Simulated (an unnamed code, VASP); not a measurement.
# SnTeSe in two plane-wave programs, part 2 of 2

Aim: how closely do two programs agree when they are given the same cell, functional and k mesh? Of the first pair: The structure shown is the start of the unnamed-code relaxation below; VASP solves that cell, so the two are compared at the walk's first step.

VASP 6.6.1 and the unnamed code.

So far. Step 3 (VASP: single point, PBE, start cell, pair 1): The run ends at a pressure of -0.02 GPa, with forces up to 0.14 eV/Å.

## (6) VASP: single point, PBE, relaxed cell, pair 2

Level of this step: PBE; plane waves and PAW (Sn_d, Se, Te) (VASP).

The same cell, functional, mesh and smearing now go to VASP, with its own data sets.

INCAR

```
SYSTEM = SnTeSe
PREC = Accurate
ENCUT = 400
EDIFF = 1E-06
NELM = 120
ISMEAR = 0
SIGMA = 0.1
LREAL = .FALSE.
ALGO = Normal
GGA = PE
NBANDS = 19
LORBIT = 11
LWAVE = .FALSE.
LCHARG = .FALSE.
ISIF = 2
LDIPOL = .TRUE.
IDIPOL = 3
DIPOL = 0.5 0.5 0.332
LVHAR = .TRUE.
LASPH = .TRUE.
GGA_COMPAT = .FALSE.
NELMDL = -8
KPAR = 2
```

POSCAR

```
SnTeSe
1.0
    3.9904841457      0.0000000000      0.0000000000
   -1.9952420729      3.4558606435      0.0000000000
    0.0000000000      0.0000000000     30.0000000000
Sn Se Te
1 1 1
Direct
    0.0000000000      0.0000000000      0.3353424374
    0.3333333333      0.6666666667      0.3873877349
    0.6666666667      0.3333333333      0.2739364943
```

KPOINTS

```
Automatic mesh
0
Gamma
12 12 1
0 0 0
```

Potentials, in the order of the species: Sn_d, Se and Te (PBE family, release 64).

Launch:

```bash
mpirun -np 2 vasp_std
```

Numbers of over 12 decimals in the logs are rounded to 6 here.

What it wrote:

```text
[... set-up lines as in an earlier step ...]
 entering main loop
       N       E                     dE             d eps       ncg     rms          rms(c)
DAV:   1     0.153702996930E+03    0.15370E+03   -0.92776E+03   874   0.826E+02
DAV:   2     0.491967468190E+01   -0.14878E+03   -0.14640E+03   975   0.203E+02
DAV:   3    -0.107027675241E+02   -0.15622E+02   -0.15560E+02   906   0.755E+01
DAV:   4    -0.111924156931E+02   -0.48965E+00   -0.48875E+00  1044   0.164E+01
[...]
DAV:  23    -0.110137175220E+02   -0.37098E-05   -0.60747E-08   824   0.101E-03    0.920E-04
DAV:  24    -0.110137207939E+02   -0.32719E-05   -0.50379E-08   743   0.100E-03    0.182E-04
DAV:  25    -0.110137214839E+02   -0.69001E-06   -0.26237E-08   798   0.495E-04
   1 F= -.11013721E+02 E0= -.11010611E+02  d E =-.622154E-02
```

Parts of OUTCAR (step 6):

```text
  Total       -0.0029440     -0.0029440      0.0175643      0.0000000      0.0000000      0.0000000
  in kB       -0.0114012     -0.0114012      0.0680203      0.0000000      0.0000000      0.0000000
  external PRESSURE =       0.0150726 kB  Pullay stress =       0.0000000 kB

 POSITION                                       TOTAL-FORCE (eV/Angst)
 -----------------------------------------------------------------------------------
      0.00000      0.00000     10.06027         0.000000      0.000000     -0.000532
     -0.00000      2.30391     11.62163        -0.000000      0.000000      0.012627
      1.99524      1.15195      8.21809         0.000000     -0.000000     -0.012096
 -----------------------------------------------------------------------------------
    total drift:                                0.000000      0.000000     -0.000805

  FREE ENERGIE OF THE ION-ELECTRON SYSTEM (eV)
  ---------------------------------------------------
  free  energy   TOTEN  =       -11.0137214839 eV

  energy  without entropy=      -11.0074999418  energy(sigma->0) =      -11.01061071

[... 1 part as in an earlier step ...]

[... 2 further parts left out ...]
[key lines of the parts left out:]
E-fermi :  -3.0118
```

The run ends at a pressure of 0.00 GPa, with forces up to 0.013 eV/Å.

## (7) Comparison

What differs besides the data sets and the points named for the pairs above, as far as they apply: the data sets hold 46 valence electrons in the unnamed code (on its default PAW (the set named soft_2) files) and 26 in VASP. Total energies have different zeros and are not compared.

The largest component of a force difference here is 13 meV/Å. Where the cell holds vacuum, a pressure given here is an average over it and none of the material.

## (8) VASP: zone-centre phonons, PBE

Second derivatives magnify differences that forces hide, and they need a tight electronic threshold.

Edit INCAR of step 6 so:

```diff
@@ -2,7 +2,7 @@
 PREC = Accurate
-ENCUT = 400
-EDIFF = 1E-06
+ENCUT = 500
+EDIFF = 1E-08
 NELM = 120
-ISMEAR = 0
-SIGMA = 0.1
+ISMEAR = 1
+SIGMA = 0.15
 LREAL = .FALSE.
@@ -19,2 +19,3 @@
 LVHAR = .TRUE.
+IBRION = 8
 LASPH = .TRUE.
```

POSCAR

```
SnTeSe
1.0
    3.9915335516      0.0000000000      0.0000000000
   -1.9957667758      3.4567694557      0.0000000000
    0.0000000000      0.0000000000     30.0000000000
Sn Se Te
1 1 1
Direct
    0.0000000000      0.0000000000      0.3353097512
    0.3333333333      0.6666666667      0.3873582613
    0.6666666667      0.3333333333      0.2739986541
```

KPOINTS is that of step 6.

Launch:

```bash
mpirun -np 2 vasp_std
```

What it wrote:

```text
[... set-up lines as in an earlier step ...]
 entering main loop
       N       E                     dE             d eps       ncg     rms          rms(c)
DAV:   1     0.164214709469E+03    0.16421E+03   -0.10025E+04   874   0.971E+02
DAV:   2     0.653059210834E+01   -0.15768E+03   -0.15459E+03   989   0.207E+02
DAV:   3    -0.106471189221E+02   -0.17178E+02   -0.17043E+02   924   0.799E+01
DAV:   4    -0.111849282379E+02   -0.53781E+00   -0.53674E+00   996   0.168E+01
[...]
DAV:  29    -0.110111830572E+02   -0.59065E-07    0.82840E-10   790   0.934E-05    0.501E-05
DAV:  30    -0.110111830793E+02   -0.22099E-07    0.11792E-09   757   0.480E-05    0.256E-05
DAV:  31    -0.110111830832E+02   -0.39599E-08    0.12798E-09   587   0.197E-05
   1 F= -.11011183E+02 E0= -.11010875E+02  d E =-.925208E-03
 Linear response reoptimize wavefunctions to high precision
DAV:   1    -0.110111830871E+02   -0.39095E-08    0.12645E-09   699   0.195E-05
DAV:   2    -0.110111830872E+02   -0.43656E-10    0.12991E-09   590   0.733E-06
[...]
RMM:   8    -0.436452406971E-01   -0.52923E-06   -0.40128E-08  5820   0.349E-04    0.647E-05
RMM:   9    -0.436453316979E-01   -0.91001E-07    0.16944E-07  6205   0.120E-04    0.324E-05
RMM:  10    -0.436453231943E-01    0.85036E-08    0.33148E-08  5936   0.427E-05    0.120E-05
 first order change of Fermi-energy  -0.28916E-04
 force on displaced ion       3 direction 1 :  -1.789  -0.000   0.000
 Linear response progress:
  Degree of freedom:   6/  6
       N       E                     dE             d eps       ncg     rms          rms(c)
RMM:   1    -0.812289172855E-01   -0.81229E-01    0.42342E-02  1605   0.138E+00
RMM:   2    -0.714510713169E-01    0.97778E-02   -0.83382E-03  1453   0.431E-01    0.195E-01
RMM:   3    -0.709391468459E-01    0.51192E-03   -0.56597E-03  1423   0.284E-01    0.167E-01
RMM:   4    -0.689623613317E-01    0.19768E-02   -0.70539E-04  1292   0.120E-01    0.586E-02
[...]
RMM:  23    -0.692324103700E-01   -0.90618E-07    0.25883E-09  1306   0.379E-06    0.376E-07
RMM:  24    -0.692324264693E-01   -0.16099E-07    0.40556E-09   881   0.156E-06    0.205E-07
RMM:  25    -0.692324394451E-01   -0.12976E-07    0.31716E-10   964   0.181E-06    0.894E-08
 first order change of Fermi-energy  -0.12742E+01
 force on displaced ion       3 direction 3 :   0.000  -0.000  -6.026
 Linear response finished
```

OUTCAR, selected parts (step 8):

```text
  Total        0.0103398      0.0103398      0.0310825     -0.0000000     -0.0000000      0.0000000
  in kB        0.0400212      0.0400212      0.1203083     -0.0000000     -0.0000000      0.0000000
  external PRESSURE =       0.0667836 kB  Pullay stress =       0.0000000 kB

 POSITION                                       TOTAL-FORCE (eV/Angst)
 -----------------------------------------------------------------------------------
      0.00000      0.00000     10.05929         0.000000      0.000000     -0.000838
     -0.00000      2.30451     11.62075         0.000000     -0.000000      0.013037
      1.99577      1.15226      8.21996        -0.000000      0.000000     -0.012200
 -----------------------------------------------------------------------------------
    total drift:                                0.000000      0.000000     -0.000893

[... 1 part as in an earlier step ...]

[... 1 further part left out ...]
```

Energies printed during the response cycles are not total energies of the cell.

## (9) the unnamed code: zone-centre phonons, PBE

The same cell, functional, mesh and smearing now go to the unnamed code, which takes its cutoff from its data sets.

The cell is taken from a series of runs on this material, whose earlier steps may have relaxed, scaled, displaced or heated it; both programs get it as it stands.

input.yaml

```yaml
crystal:
  lattice:
    - [3.9915335516, 0.0, 0.0]
    - [-1.9957667758, 3.4567694557, 0.0]
    - [0.0, 0.0, 30.0]
  atoms:
    - { symbol: Sn, position: [0.0, 0.0, 0.3353097512] }
    - { symbol: Se, position: [0.3333333333, 0.6666666667, 0.3873582613] }
    - { symbol: Te, position: [0.6666666667, 0.3333333333, 0.2739986541] }
  periodic: [true, true, false]
kpoints:
  mp_grid: { grid: [12, 12, 1] }
hamiltonian:
  xc: pbe
scf:
  occupations: { method: methfessel_paxton, width: 0.15 }
output:
  eigenvalues: true
phonons:
  method: dfpt
```

Launch:

```bash
dft run input.yaml --threads 8 --pin off --max-ram 14336MiB --backend cpu --events-out ev --progress --plain --runs-dir out
```

What it wrote:

```text
[...]
Crystal: 3 atoms, lattice volume = 413.934 Å³
Basis set: ecut = 420 eV, 8177 PW (Γ), exchange–correlation on 54×54×432 points (8 copies of the dense FFT grid, shifted against one another)
Bands: 28, of which v1, the nominal top of the filled ones, is band 23 counted from 1 (22 counted from 0)
Symmetry: 6 space group operations
k-points: 43 of 144 (irreducible under 2 space group operations, time reversal used)
[...]
ASR residual: 7.058e-5 → 0.000e0 eV/Å²; symmetrization residual: 3.668e-5 eV/Å²
  ASR residual per site (eV/Å²): 7.06e-5 3.92e-5 6.82e-5
  Γ frequencies (cm⁻¹): 0.00 0.00 0.00 76.91 76.91 114.83 114.83 129.60 207.01
  non-analytic LO–TO correction: not included (Born effective charges unavailable; polar crystals: no LO–TO splitting at Γ)
[key lines of the parts left out:]
SCF converged after 10 iterations
Free energy (F): -18473.773354 eV
Fermi energy:    -5.225921 eV
```

Run time: 50 s. Hardware: 8 threads of Arm Neoverse V2, shared host.

## (10) Comparison

What differs besides the data sets and the points named for the pairs above, as far as they apply: the data sets hold 46 valence electrons in the unnamed code (on its default PAW (the set named soft_2) files) and 26 in VASP; the cutoff is 420 eV in the unnamed code and 500 eV in VASP. Total energies have different zeros and are not compared.

Both answers:

```
                              quantity  unnamed  VASP  difference
frequency 1 of the sorted lists (cm⁻¹)     0.0  -43.1       +43.1
```

That frequency is where the two lists differ most. Here are all the zone-centre modes by rising frequency (cm⁻¹; imaginary ones negative). Three are rigid translations and should lie at zero:

```
program                                                      modes
 unnamed     0.0, 0.0, 0.0, 76.9, 76.9, 114.8, 114.8, 129.6, 207.0
   VASP  -43.1, -0.5, -0.5, 77.1, 77.1, 114.8, 114.8, 125.7, 202.4
```

Not compared: the zone-centre modes one by one (VASP has an acoustic mode far from zero). Where the cell holds vacuum, a pressure given here is an average over it and none of the material.

## (11) Summary of results

| Item | Value |
| --- | --- |
| r.m.s. force difference (single point, PBE, start cell, pair 1) | 5.7 meV/Å |
| r.m.s. force difference (single point, PBE, relaxed cell, pair 2) | 5.9 meV/Å |
| difference in frequency 1 of the sorted lists (zone-centre phonons, PBE) | 43 cm⁻¹ |

In words: The r.m.s. force difference is 5.9 meV/Å (single point, PBE, relaxed cell, pair 2), within the 12 meV/Å picked in this series as the mark of a large difference. The data sets hold unlike numbers of valence electrons (46 in the unnamed code and 26 in VASP), so part of the differences may come from the potentials. What causes the difference of the zone-centre phonons, PBE pair stays open here. 2 further pairs of this series are not shown here. Such differences can come from data sets, numerical settings and the points named under the comparisons, not from the functional's error against experiment.

## A fault in the set-up: the dipole correction in a response run

The input of VASP's phonon run in step 8 combines linear response (IBRION = 8) with the dipole correction (LDIPOL). VASP doesn't warn of that, but in this version the combination can spoil the modes that move atoms along the normal. The modes show it: a free slab can be moved in any direction at no cost, so three of them must be zero, yet only two lie within 10 cm⁻¹ of zero.

The rerun leaves the dipole correction out. Changes to INCAR:

```diff
-LDIPOL = .TRUE.
-IDIPOL = 3
-DIPOL = 0.5 0.5 0.332
-LVHAR = .TRUE.
```

VASP rounds the bands to 24 for these ranks. Before and after:

| run | LDIPOL |
| --- | --- |
| first run | on |
| rerun | off |
| finite displacements | on |

The modes in cm⁻¹, with imaginary ones negative and each column sorted, so that a row need not be the same vibration throughout:

| no. | first run | rerun | finite displacements | unnamed code, unchanged |
| --- | --- | --- | --- | --- |
| 1 | -43.1 | -0.4 | -0.3 | 0.0 |
| 2 | -0.5 | -0.4 | -0.3 | 0.0 |
| 3 | -0.5 | -0.2 | -0.1 | 0.0 |
| 4 | 77.1 | 77.2 | 77.1 | 76.9 |
| 5 | 77.1 | 77.2 | 77.1 | 76.9 |
| 6 | 114.8 | 114.8 | 114.9 | 114.8 |
| 7 | 114.8 | 114.8 | 114.9 | 114.8 |
| 8 | 125.7 | 130.2 | 130.1 | 129.6 |
| 9 | 202.4 | 207.6 | 207.7 | 207.0 |

Finite displacements (IBRION = 6) are an independent check, and do work with the dipole correction. Row by row, the rerun and that check differ by at most 0.2 cm⁻¹. The first run was on 2 MPI ranks of Intel Xeon Platinum 8259CL at 2.50GHz (Skylake/Cascade Lake), shared host. The new runs used another build of VASP 6.6.1, on 16 MPI ranks of AMD EPYC (Zen 3) in a virtual machine, shared host.

Row by row, the first run and the rerun differ most at no. 1 (-43.1 against -0.4 cm⁻¹) and no. 9 (202.4 against 207.6 cm⁻¹). Row by row, the rerun and the unnamed code differ by at most 0.6 cm⁻¹. These values supersede the first ones. Other numbers and conclusions above still rest on the first settings, and may be off too.

[Lines on the potential files, build, host, timing and source positions are cut from VASP's logs without a mark.]

[Logs are printed without paths, hosts, clocks, repeated set-up lines and the standing remarks that a program may print on its own settings, such as how far it seeks lower states.]

[Hosts, paths, dates, database ids (printed as entryN), source tags and the programs' standing remarks are cut or masked in the printed files.]

[VASP runs that did not converge can be left out without a line of their own.]
